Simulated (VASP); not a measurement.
# MgC2 (P4_2/mnm) in VASP: a series of runs, part 2 of 2

VASP 6.6.1. Earlier steps stand in the parts before.

## 4. Relaxation of cell and atoms, revPBE

This run uses another cell than the first one, of 12.97 Å³/atom.

File INCAR:

```
SYSTEM = MgC2
  ALGO = Normal
  EDIFF = 1E-7
  EDIFFG = -0.01
  ENCUT = 600
  GGA = RE
  IBRION = 2
  ISIF = 3
  ISMEAR = -1
  LASPH = .TRUE.
  LCHARG = .FALSE.
  LREAL = .FALSE.
  LWAVE = .FALSE.
  NELM = 60
  NSW = 60
  PREC = Accurate
  SIGMA = 0.05
```

File KPOINTS:

```
k-points
0
G
  5 5 5
  0 0 0
```

File POSCAR:

```
MgC2
1.0
    3.9507770000      0.0000000000      0.0000000000
    0.0000000000      3.9507770000      0.0000000000
    0.0000000000      0.0000000000      4.9870890000
Mg C
2 4
Direct
    0.0000000000      0.0000000000      0.5000000000
    0.5000000000      0.5000000000      0.0000000000
    0.3876550000      0.6123450000      0.5000000000
    0.1123450000      0.1123450000      0.0000000000
    0.6123450000      0.3876550000      0.5000000000
    0.8876550000      0.8876550000      0.0000000000
```

Potentials or basis: VASP PAW PBE potentials, release 64 (Mg, C).

Launch:

```bash
$ cat potpaw_PBE.64/Mg/POTCAR potpaw_PBE.64/C/POTCAR > POTCAR
$ mpirun -np 1 vasp_std > vasp.out
```

OUTCAR:

```text
SYSTEM = MgC2
   EDIFF = 1E-7
   EDIFFG = -0.01
   ENCUT = 600
   GGA = RE
   IBRION = 2
   ISIF = 3
   ISMEAR = -1
   LASPH = .TRUE.
   LREAL = .FALSE.
   NELM = 60
   NSW = 60
   PREC = Accurate

 ion  position               nearest neighbor table
   1  0.000  0.000  0.500-   3 2.17   5 2.17   4 2.57   6 2.57   4 2.57   6 2.57   5 2.86   3 2.86
                             5 2.86   3 2.86
   2  0.500  0.500  0.000-   4 2.17   6 2.17   5 2.57   3 2.57   3 2.57   5 2.57   4 2.86   4 2.86
                             6 2.86   6 2.86
   3  0.388  0.612  0.500-   5 1.26   1 2.17   2 2.57   2 2.57   1 2.86   1 2.86
   4  0.112  0.112  0.000-   6 1.26   2 2.17   1 2.57   1 2.57   2 2.86   2 2.86
   5  0.612  0.388  0.500-   3 1.26   1 2.17   2 2.57   2 2.57   1 2.86   1 2.86
   6  0.888  0.888  0.000-   4 1.26   2 2.17   1 2.57   1 2.57   2 2.86   2 2.86

  LATTYP: Found a simple tetragonal cell.
 ALAT       =     3.9507770000
 C/A-ratio  =     1.2623058705

  Lattice vectors:

[... 306 lines left out ...]
------------------------ aborting loop because EDIFF is reached ----------------------------------------
[... 75 lines left out ...]
--------------------------------------- Ionic step       13  -------------------------------------------

 number of electron      20.0000001 magnetization

 Free energy of the ion-electron system (eV)
  ---------------------------------------------------
  ext. energy  EPLUGINS =         0.00000000
  ---------------------------------------------------
  free energy    TOTEN  =       -35.78367339 eV

  energy without entropy =      -35.78367339  energy(sigma->0) =      -35.78367339

 E-fermi :   2.1601     XC(G=0):  -9.2958

 val. band max:        1.0297860098   @ k =   0.4000   0.4000   0.4000
 cond. band min:       3.7697472033   @ k =   0.0000   0.0000   0.0000
 fundamental gap:      2.7399611935
 Fermi energy:         2.1600879167

 k-point     1 :       0.0000    0.0000    0.0000
  band No.  band energies     occupation
      1     -11.7542      2.00000
      2     -10.9277      2.00000
      3      -2.2507      2.00000
      4      -1.9745      2.00000
      5      -1.9745      2.00000
      6      -1.8124      2.00000
      7      -0.2347      2.00000
      8       0.6900      2.00000
      9       0.7337      2.00000
     10       0.7337      2.00000
     11       3.7697      0.00000
     12       6.3220      0.00000
     13       6.7137      0.00000
     14       6.7137      0.00000
[... 320 lines left out ...]
  FREE ENERGIE OF THE ION-ELECTRON SYSTEM (eV)
  ---------------------------------------------------
  free  energy   TOTEN  =       -35.7836733888 eV

  energy  without entropy=      -35.7836733888  energy(sigma->0) =      -35.78367339

 reached required accuracy - stopping structural energy minimisation
```

CONTCAR:

```text
MgC2
   1.00000000000000
     3.9662019997891238   -0.0000000000000000    0.0000000000000000
    -0.0000000000000000    3.9662019997891238    0.0000000000000000
     0.0000000000000000    0.0000000000000000    5.0338295246319085
  Mg              C
     2     4
Direct
     0.0000000000000000    0.0000000000000000    0.5000000000000000
     0.5000000000000000    0.5000000000000000    0.0000000000000000
     0.3877828317008677    0.6122171682991323    0.5000000000000000
     0.1122171682991323    0.1122171682991323    0.0000000000000000
     0.6122171682991323    0.3877828317008677    0.5000000000000000
     0.8877828317008677    0.8877828317008677    0.0000000000000000

  0.00000000E+00  0.00000000E+00  0.00000000E+00
  0.00000000E+00  0.00000000E+00  0.00000000E+00
  0.00000000E+00  0.00000000E+00  0.00000000E+00
  0.00000000E+00  0.00000000E+00  0.00000000E+00
  0.00000000E+00  0.00000000E+00  0.00000000E+00
  0.00000000E+00  0.00000000E+00  0.00000000E+00
```

It took 2.7 min on 1 thread of Intel Xeon Platinum 8259CL at 2.50GHz (Skylake/Cascade Lake), shared host; peak memory 0.21 GiB.

Results:

```
Free energy                           : -35.7837 eV
Relaxed volume                        : 13.20 Å³/atom
Relaxed cell                          : a = 3.966 Å, b = 3.966 Å, c = 5.034 Å, α = 90.00°, β = 90.00°, γ = 90.00°
Space group after relaxing (to 0.1 Å) : P4_2/mnm (No. 136)
Energy gained by relaxing             : 1.0 meV/atom
Ionic steps                           : 13
Pressure after relaxing               : 0.1 GPa
Largest force after relaxing          : 0.004 eV/Å
Band gap on the k mesh                : 2.74 eV (least direct gap 3.04 eV)
```

Forces on the atoms (eV/Å):
```
Mg   0.000  0.000  0.000
Mg   0.000  0.000  0.000
C    0.003 -0.003  0.000
C   -0.003 -0.003  0.000
C   -0.003  0.003  0.000
C    0.003  0.003  0.000
```

The path:
| step | energy change (eV) | largest force (eV/Å) | pressure (GPa) | volume (Å³) |
| --- | --- | --- | --- | --- |
| 1 | 0.0000 | 0.1792 | 1.57 | 77.84 |
| 2 | 0.0314 | 1.6387 | -2.37 | 79.29 |
| 3 | -0.0019 | 0.1979 | 0.77 | 78.12 |
| 4 | -0.0056 | 0.0333 | -0.18 | 79.39 |
| 5 | -0.0058 | 0.0054 | -0.03 | 79.17 |
| 6 | -0.0059 | 0.0773 | 0.15 | 79.14 |
| 7 | -0.0059 | 0.0748 | 0.14 | 79.14 |
| 8 | -0.0059 | 0.0660 | 0.14 | 79.14 |
| 9 | -0.0061 | 0.0410 | 0.13 | 79.14 |
| 10 | -0.0061 | 0.0088 | 0.11 | 79.14 |
| 11 | -0.0061 | 0.0072 | 0.12 | 79.14 |
| 12 | -0.0061 | 0.0063 | 0.11 | 79.15 |
| 13 | -0.0062 | 0.0035 | 0.08 | 79.19 |

Final structure:
```
CELL_PARAMETERS angstrom
3.96620 0.00000 0.00000
0.00000 3.96620 0.00000
0.00000 0.00000 5.03383
ATOMIC_POSITIONS crystal
Mg 0.00000 0.00000 0.50000
Mg 0.50000 0.50000 0.00000
C 0.38778 0.61222 0.50000
C 0.11222 0.11222 0.00000
C 0.61222 0.38778 0.50000
C 0.88778 0.88778 0.00000
```

Caveat: the PAW data sets were made with another functional, which shifts forces and pressure a little; an odd mesh through Γ misses points on the zone boundary, where band edges can lie.

## 5. Relaxation of cell and atoms, BLYP

This run uses another cell than the first one, of 12.97 Å³/atom.

File INCAR:

```
SYSTEM = MgC2
  PREC = Accurate
  ENCUT = 600
  EDIFF = 1E-7
  ISMEAR = -1
  SIGMA = 0.05
  LREAL = .FALSE.
  LASPH = .TRUE.
  NELM = 100
  ALGO = Normal
  ISIF = 3
  LWAVE = .FALSE.
  LCHARG = .FALSE.
  GGA = B5
  ALDAX = 1.0
  AGGAX = 1.0
  AGGAC = 1.0
  ALDAC = 0.0
  IBRION = 2
  NSW = 60
  EDIFFG = -0.01
```

File KPOINTS:

```
Automatic mesh
0
G
  5 5 5
  0 0 0
```

POSCAR is that of step 4.

Launch:

```bash
$ cat potpaw_PBE.64/Mg/POTCAR potpaw_PBE.64/C/POTCAR > POTCAR
$ mpirun -np 1 vasp_std > vasp.out
```

It took 5.5 min on 1 thread of Intel Xeon Platinum 8259CL at 2.50GHz (Skylake/Cascade Lake), shared host; peak memory 0.21 GiB.

Results (log left out):

- Free energy: -34.9832 eV
- Relaxed volume: 13.28 Å³/atom
- Relaxed cell: a = 3.952 Å, b = 3.952 Å, c = 5.101 Å, α = 90.00°, β = 90.00°, γ = 90.00°
- Space group after relaxing (to 0.1 Å): P4_2/mnm (No. 136)
- Energy gained by relaxing: 2.7 meV/atom
- Ionic steps: 10
- Pressure after relaxing: 0.1 GPa
- Band gap on the k mesh: 3.01 eV (least direct gap 3.22 eV)

The path:
```
step  energy change (eV)  largest force (eV/Å)  pressure (GPa)  volume (Å³)
   1              0.0000                0.5523            0.68        77.84
   2              0.1897                4.4629            6.84        78.46
   3             -0.0050                0.0790            1.45        77.93
   4             -0.0124                0.0426            0.26        79.15
   5             -0.0131                0.0288           -0.18        79.61
   6             -0.0146                0.0100           -0.15        79.64
   7             -0.0159                0.0747           -0.08        79.68
   8             -0.0159                0.0923           -0.06        79.69
   9             -0.0124                0.5304            0.90        79.66
  10             -0.0160                0.0010            0.08        79.68
```

Final structure:
```yaml
crystal:
  lattice:
    - [3.95226, 0.00000, 0.00000]
    - [0.00000, 3.95226, 0.00000]
    - [0.00000, 0.00000, 5.10120]
  atoms:
    - { symbol: Mg, position: [0.00000, 0.00000, 0.50000] }
    - { symbol: Mg, position: [0.50000, 0.50000, 0.00000] }
    - { symbol: C, position: [0.38824, 0.61176, 0.50000] }
    - { symbol: C, position: [0.11176, 0.11176, 0.00000] }
    - { symbol: C, position: [0.61176, 0.38824, 0.50000] }
    - { symbol: C, position: [0.88824, 0.88824, 0.00000] }
```

Levels at points of the mesh, in eV from the valence-band top:
```
           k point  band 6  band 7  band 8  band 9  band 10  band 11  band 12  band 13  band 14
(0.00, 0.00, 0.00)   -2.82   -1.32   -0.24   -0.21    -0.21     3.01     5.36     5.89     5.89
```

Caveat: the PAW data sets were made with another functional, which shifts forces and pressure a little; an odd mesh through Γ misses points on the zone boundary, where band edges can lie.

## 6. Relaxation of cell and atoms, LDA

This run uses another cell than the first one, of 12.97 Å³/atom.

File INCAR:

```
SYSTEM = MgC2
PREC = Accurate ; ENCUT = 600
EDIFF = 1E-6 ; ISMEAR = -1
SIGMA = 0.05 ; LREAL = .False.
LASPH = .True. ; NELM = 100
ALGO = Normal ; ISIF = 3
LWAVE = .False. ; LCHARG = .False.
IBRION = 2 ; NSW = 60
EDIFFG = -0.01
```

File KPOINTS:

```
Automatic mesh
0
Gamma
  5 5 5
  0 0 0
```

POSCAR is that of step 5.

Potentials or basis: VASP PAW LDA potentials, release 64 (Mg, C).

Launch:

```bash
$ cat potpaw_LDA.64/Mg/POTCAR potpaw_LDA.64/C/POTCAR > POTCAR
$ mpirun -np 1 vasp_std > vasp.out
```

Run time: 2.9 min. Hardware: 1 thread of Intel Xeon Platinum 8259CL at 2.50GHz (Skylake/Cascade Lake), shared host; peak memory 0.18 GiB.

The run converged. Its results:

```yaml
Free_energy: -41.1994 eV
Relaxed_volume: 12.07 Å³/atom
Relaxed_cell: a = 3.878 Å, b = 3.878 Å, c = 4.817 Å, α = 90.00°, β = 90.00°, γ = 90.00°
Space_group_after_relaxing_to_0.1_Å: P4_2/mnm (No. 136)
Energy_gained_by_relaxing: 16.2 meV/atom
Ionic_steps: 17
Pressure_after_relaxing: 0.0 GPa
Band_gap_on_the_k_mesh: 2.29 eV (least direct gap 2.61 eV)
```

Forces in eV/Å, atoms in the order of the input:
```
Mg   0.000  0.000  0.000
Mg   0.000  0.000  0.000
C    0.002 -0.002  0.000
C   -0.002 -0.002  0.000
C   -0.002  0.002  0.000
C    0.002  0.002  0.000
```

Step by step:
| step | energy change (eV) | largest force (eV/Å) | pressure (GPa) | volume (Å³) |
| --- | --- | --- | --- | --- |
| 1 | 0.0000 | 0.3784 | -6.00 | 77.84 |
| 2 | 0.2143 | 5.6812 | 8.50 | 72.49 |
| 3 | -0.0350 | 1.0337 | -2.55 | 76.31 |
| 4 | -0.0918 | 0.0236 | -0.54 | 73.27 |
| 5 | -0.0925 | 0.1052 | -0.24 | 72.89 |
| 6 | -0.0924 | 0.0820 | -0.29 | 72.96 |
| 7 | -0.0938 | 0.1008 | 0.21 | 72.71 |
| 8 | -0.0940 | 0.1997 | 0.48 | 72.58 |
| 9 | -0.0946 | 0.1681 | 0.48 | 72.52 |
| 10 | -0.0958 | 0.0737 | 0.49 | 72.34 |
| 11 | -0.0961 | 0.1127 | 0.52 | 71.98 |
| 12 | -0.0963 | 0.0437 | 0.51 | 72.12 |
| 13 | -0.0965 | 0.0350 | 0.47 | 72.15 |
| 14 | -0.0970 | 0.0114 | 0.35 | 72.23 |
| 15 | -0.0974 | 0.0362 | 0.12 | 72.41 |
| 16 | -0.0974 | 0.0585 | -0.07 | 72.45 |
| 17 | -0.0975 | 0.0024 | 0.03 | 72.43 |

Final structure:
```cif
data_structure
_symmetry_space_group_name_H-M 'P 1'
_symmetry_Int_Tables_number 1
_cell_length_a 3.8776
_cell_length_b 3.8776
_cell_length_c 4.8169
_cell_angle_alpha 90.000
_cell_angle_beta 90.000
_cell_angle_gamma 90.000
_cell_volume 72.43
loop_
_atom_site_label
_atom_site_type_symbol
_atom_site_fract_x
_atom_site_fract_y
_atom_site_fract_z
_atom_site_occupancy
Mg1 Mg 0.00000 0.00000 0.50000 1
Mg2 Mg 0.50000 0.50000 0.00000 1
C1 C 0.38646 0.61354 0.50000 1
C2 C 0.11354 0.11354 0.00000 1
C3 C 0.61354 0.38646 0.50000 1
C4 C 0.88646 0.88646 0.00000 1
```

Levels at points of the mesh, in eV from the valence-band top:
| k point | band 8 | band 9 | band 10 | band 11 | band 12 | band 13 |
| --- | --- | --- | --- | --- | --- | --- |
| (0.00, 0.00, 0.00) | -0.47 | -0.32 | -0.32 | 2.29 | 5.28 | 5.52 |

Caveat: an odd mesh through Γ misses points on the zone boundary, where band edges can lie.

## 7. The runs side by side

```tsv
task	level	potentials or basis	cell	gap on the mesh (eV)	pressure (GPa)	relaxed volume (Å³/atom)	largest force (eV/Å)
single point	LDA	VASP PAW LDA potentials, release 64 (Mg_sv, C)	a = 3.720, b = 3.720, c = 4.474 Å, 6 atoms, atomic positions A	1.57	20.3	-	0.07
single point	PBE	VASP PAW PBE potentials, release 64 (Mg_sv, C)	a = 3.951, b = 3.951, c = 4.937 Å, 6 atoms, atomic positions B	2.60	0.2	-	0.04
relaxation of cell and atoms	revPBE	VASP PAW PBE potentials, release 64 (Mg, C)	relaxed from a = 3.951, b = 3.951, c = 4.987 Å, 6 atoms, atomic positions B	2.74	0.1	13.20	-
relaxation of cell and atoms	BLYP	VASP PAW PBE potentials, release 64 (Mg, C)	relaxed from a = 3.951, b = 3.951, c = 4.987 Å, 6 atoms, atomic positions B	3.01	0.1	13.28	-
relaxation of cell and atoms	LDA	VASP PAW LDA potentials, release 64 (Mg, C)	relaxed from a = 3.951, b = 3.951, c = 4.987 Å, 6 atoms, atomic positions B	2.29	0.0	12.07	-
```

Alike in all rows: no spin polarisation; k mesh 5 × 5 × 5; cutoff (eV) 600; smearing fermi-dirac 0.05 eV.

Caveats: an odd mesh through Γ misses points on the zone boundary, where band edges can lie; the cutoff is under 1.25 times the usual one of these potentials, so pressure, stress and relaxed cells hold a basis-set (Pulay) error (at least some runs); the PAW data sets were made with another functional, which shifts forces and pressure a little (at least some runs); the cell stands under pressure (at least some runs).

Absolute energies hang on the potentials; compare differences alone.

A closer look at the VASP input:

A setting needs another look in some of the VASP runs behind these results. With these potentials the plane-wave cutoff is too low for an accurate stress. An incomplete basis shows most in the stress, where it acts as a false pressure (Pulay stress), and so also in a relaxed cell. The usual choice for stresses is about 1.3 times the largest ENMAX.

The runs in the next table were repeated with the change shown and all else as before. No other runs are compared here.

| run | change | quantity | first run | second run |
| --- | --- | --- | --- | --- |
| MgC2, LDA, 5×5×5 mesh, Mg_sv; its input isn't in this part, but step 7 uses its results | ENCUT 600 → 650 | pressure (GPa) | 20.26 | 20.01 |
| MgC2, PBE, 5×5×5 mesh, Mg_sv; its input isn't in this part, but step 7 uses its results | ENCUT 600 → 650 | pressure (GPa) | 0.22 | 0.03 |

As far as this setting goes, the second runs' values are the better ones. The other settings and the input cells are as before, and weren't tested. What the text above works out from the first values needs another look.

All runs used VASP 6.6.1, the later ones in a build with local bug fixes that don't change this comparison. The second runs took 20 s to 45 s each on one core of an Intel Xeon, on a shared host.
